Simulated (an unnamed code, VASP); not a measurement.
# Ta2NF2: VASP beside the unnamed code, part 2 of 2

Aim: how closely do two programs agree when they are given the same cell, functional and k mesh? The structure shown is the start of the unnamed-code relaxation below; VASP solves that cell, so the two are compared at the walk's first step.

VASP 6.6.1 and the unnamed code.

So far: Set-up; the unnamed code: relaxation, PBE; VASP: single point, PBE, start cell, pair 1; Side by side.

## 5. The unnamed code: relaxation, PBE

Level of this step: the unnamed code beside VASP: Kohn-Sham DFT, plane waves, PBE (unnamed code).

The two programs are compared at the cell with which this relaxation starts, whose forces are those of its first step.

The structure compared here is the start of the unnamed-code relaxation; VASP solves that cell, so the two are compared at the walk's first step.

input.yaml reads:

```yaml
crystal:
  lattice:
    - [3.3097461191, 0.0, 0.0]
    - [-1.6548730595, 2.8663242192, 0.0]
    - [0.0, 0.0, 33.2]
  atoms:
    - { symbol: "N", position: [0.0, 0.0, 0.3012048193] }
    - { symbol: Ta, position: [0.3333333333, 0.6666666667, 0.3309086786] }
    - { symbol: Ta, position: [0.6666666667, 0.3333333333, 0.27150096] }
    - { symbol: F, position: [0.6666666667, 0.3333333333, 0.3708507736] }
    - { symbol: F, position: [0.3333333333, 0.6666666667, 0.231558865] }
  periodic: [true, true, false]
kpoints:
  mp_grid: { grid: [12, 12, 1] }
hamiltonian:
  xc: pbe
  pseudopotentials: { kind: paw, paw: { folder: soft_1 } }
scf:
  occupations: { method: gaussian, width: 0.1 }
output:
  forces: true
  stress: true
  eigenvalues: true
  write_density: true
  write_potential: true
  elf: true
  volumetric_format: npy
relax:
  adjacent_minimum: "off"
  f_tol: 0.005
  max_steps: 80
  cell: { stress_2d_tol: 0.02 }
```

Command:

```bash
> dft run input.yaml --threads 8 --pin off --max-ram 16384MiB --backend cpu --events-out ev --progress --plain --runs-dir out
```

Some long numbers in the logs are rounded to 6 decimals here.

Output:

```text
[...]
Crystal: 5 atoms, lattice volume = 314.962 Å³
Basis set: ecut = 420 eV, 6267 PW (Γ), exchange–correlation on 48×48×450 points (8 copies of the dense FFT grid, shifted against one another)
Bands: 28, of which v1, the nominal top of the filled ones, is band 23 counted from 1 (22 counted from 0)
Symmetry: 12 space group operations
[...]
k-points: 19 of 144
[...]
cell:  # Å, volume = 313.8260 Å³
    - [3.303772, -2.8815388821545603e-11, 0]
    - [-1.651886, 2.861151, 0]
    - [0, 0, 33.2]
  atoms:
    - { symbol: N, position: [0, 0, 0.3012048193] }
    - { symbol: Ta, position: [0.333333, 0.666667, 0.331034] }
    - { symbol: Ta, position: [0.666667, 0.333333, 0.271376] }
    - { symbol: F, position: [0.666667, 0.333333, 0.371124] }
    - { symbol: F, position: [0.333333, 0.666667, 0.231285] }
[key lines of the parts left out:]
SCF converged after 5 iterations
Free energy (F): -21869.240537 eV
Fermi energy:    -3.649860 eV
P = ½ c Tr σ = -0.0150 N/m
```

It took 9.1 s on 8 threads of Arm Neoverse V2, shared host; peak memory 0.92 GiB.

## 6. VASP: single point, PBE, start cell, pair 2

The same cell, functional, mesh and smearing now go to VASP, with its own data sets.

INCAR reads:

```
SYSTEM = Ta2NF2
PREC = Accurate
ENCUT = 520
EDIFF = 1E-06
NELM = 120
ISMEAR = 0
SIGMA = 0.1
LREAL = .FALSE.
ALGO = Normal
GGA = PE
NBANDS = 26
LASPH = .TRUE.
LORBIT = 11
LWAVE = .FALSE.
LCHARG = .FALSE.
ISIF = 2
LDIPOL = .TRUE.
IDIPOL = 3
DIPOL = 0.5 0.5 0.301
LVHAR = .TRUE.
GGA_COMPAT = .FALSE.
NELMDL = -8
KPAR = 2
```

POSCAR reads:

```
Ta2NF2
1.0
    3.3097460000      0.0000000000      0.0000000000
   -1.6548730000      2.8663240000      0.0000000000
    0.0000000000      0.0000000000     33.2000000000
N Ta F
1 2 2
Direct
    0.0000000000      0.0000000000      0.3012048193
    0.3333333915      0.6666667830      0.3309086747
    0.6666666085      0.3333332170      0.2715009639
    0.6666666085      0.3333332170      0.3708507831
    0.3333333915      0.6666667830      0.2315588554
```

KPOINTS reads:

```
Automatic mesh
0
Gamma
12 12 1
0 0 0
```

Potentials, in the order of the species: N, Ta_pv and F (PBE family, release 64).

Command:

```bash
> mpirun -np 2 vasp_std
```

Output:

```text
[... set-up lines as in an earlier step ...]
 entering main loop
       N       E                     dE             d eps       ncg     rms          rms(c)
DAV:   1     0.371233438474E+03    0.37123E+03   -0.20135E+04  1220   0.123E+03
DAV:   2    -0.345723219366E+01   -0.37469E+03   -0.36779E+03  1322   0.309E+02
DAV:   3    -0.474525299033E+02   -0.43995E+02   -0.43663E+02  1196   0.108E+02
DAV:   4    -0.485961930302E+02   -0.11437E+01   -0.11336E+01  1328   0.178E+01
[...]
DAV:  23    -0.431851488496E+02   -0.75384E-05   -0.34236E-07   782   0.169E-03    0.254E-04
DAV:  24    -0.431851514247E+02   -0.25751E-05   -0.11604E-07   746   0.121E-03    0.242E-04
DAV:  25    -0.431851524018E+02   -0.97713E-06   -0.36671E-08   698   0.581E-04
   1 F= -.43185152E+02 E0= -.43180214E+02  d E =-.987683E-02
```

Parts of OUTCAR (step 6):

```text
  Total        0.1041862      0.1041862      0.3421394     -0.0000000      0.0000000      0.0000000
  in kB        0.5299840      0.5299839      1.7404265     -0.0000000      0.0000000      0.0000000
  external PRESSURE =       0.9334648 kB  Pullay stress =       0.0000000 kB

 POSITION                                       TOTAL-FORCE (eV/Angst)
 -----------------------------------------------------------------------------------
      0.00000      0.00000     10.00000        -0.000000      0.000000     -0.000000
      0.00000      1.91088     10.98617        -0.000000      0.000000      0.114323
      1.65487      0.95544      9.01383        -0.000000      0.000000     -0.114323
      1.65487      0.95544     12.31225        -0.000000      0.000000      0.050391
      0.00000      1.91088      7.68775         0.000000     -0.000000     -0.050391
 -----------------------------------------------------------------------------------
    total drift:                               -0.000000      0.000000      0.000165

  FREE ENERGIE OF THE ION-ELECTRON SYSTEM (eV)
  ---------------------------------------------------
  free  energy   TOTEN  =       -43.1851524018 eV

  energy  without entropy=      -43.1752755755  energy(sigma->0) =      -43.18021399

[... 1 part as in an earlier step ...]

[... 2 further parts left out ...]
[key lines of the parts left out:]
E-fermi :  -1.6907
```

The run ends at a pressure of 0.09 GPa, with forces up to 0.11 eV/Å.

## 7. Comparison

What differs besides the data sets and the points named for the pairs above, as far as they apply: the data sets hold 45 valence electrons in the unnamed code (on its PAW soft_1 files) and 41 in VASP. Total energies have different zeros and are not compared.

Forces (eV/Å; atoms numbered as in POSCAR):

| atom | unnamed code x, y, z | VASP x, y, z |
| --- | --- | --- |
| N1 | 0.000, 0.000, 0.000 | 0.000, 0.000, 0.000 |
| Ta2 | 0.000, 0.000, 0.077 | 0.000, 0.000, 0.114 |
| Ta3 | 0.000, 0.000, -0.077 | 0.000, 0.000, -0.114 |
| F4 | 0.000, 0.000, 0.023 | 0.000, 0.000, 0.050 |
| F5 | 0.000, 0.000, -0.023 | 0.000, 0.000, -0.050 |

The forces differ by 17 meV/Å r.m.s., which is 37.1 % of the r.m.s. force of 0.046 eV/Å (both taken over all components). With vacuum in the cell, a pressure given here is an average over mostly empty space and none of the material.

## 8. Summary of results

```json
{"r.m.s. force difference (single point, PBE, start cell, pair 1)": "17 meV/Å", "r.m.s. force difference (single point, PBE, start cell, pair 2)": "17 meV/Å"}
```

**Reading.** The r.m.s. force difference is 17 meV/Å (single point, PBE, start cell, pair 2), beyond the 12 meV/Å picked in this series as the mark of a large difference. The data sets hold unlike numbers of valence electrons (45 in the unnamed code and 41 in VASP), so part of the differences comes from the potentials. What causes the difference of the single point, PBE, start cell, pair 1 pair stays open here. What causes the difference of the single point, PBE, start cell, pair 2 pair stays open here. 3 further runs of this series are not shown here. How closely two codes agree says nothing of how well the functional describes the real material.

[Lines on the potential files, build, host, timing and source positions are cut from VASP's logs without a mark.]

[Logs are printed without paths, hosts, clocks, repeated set-up lines and the standing remarks that a program may print on its own settings, such as how far it seeks lower states.]

[Hosts, paths, dates, database ids (printed as entryN), source tags and the programs' standing remarks are cut or masked in the printed files.]
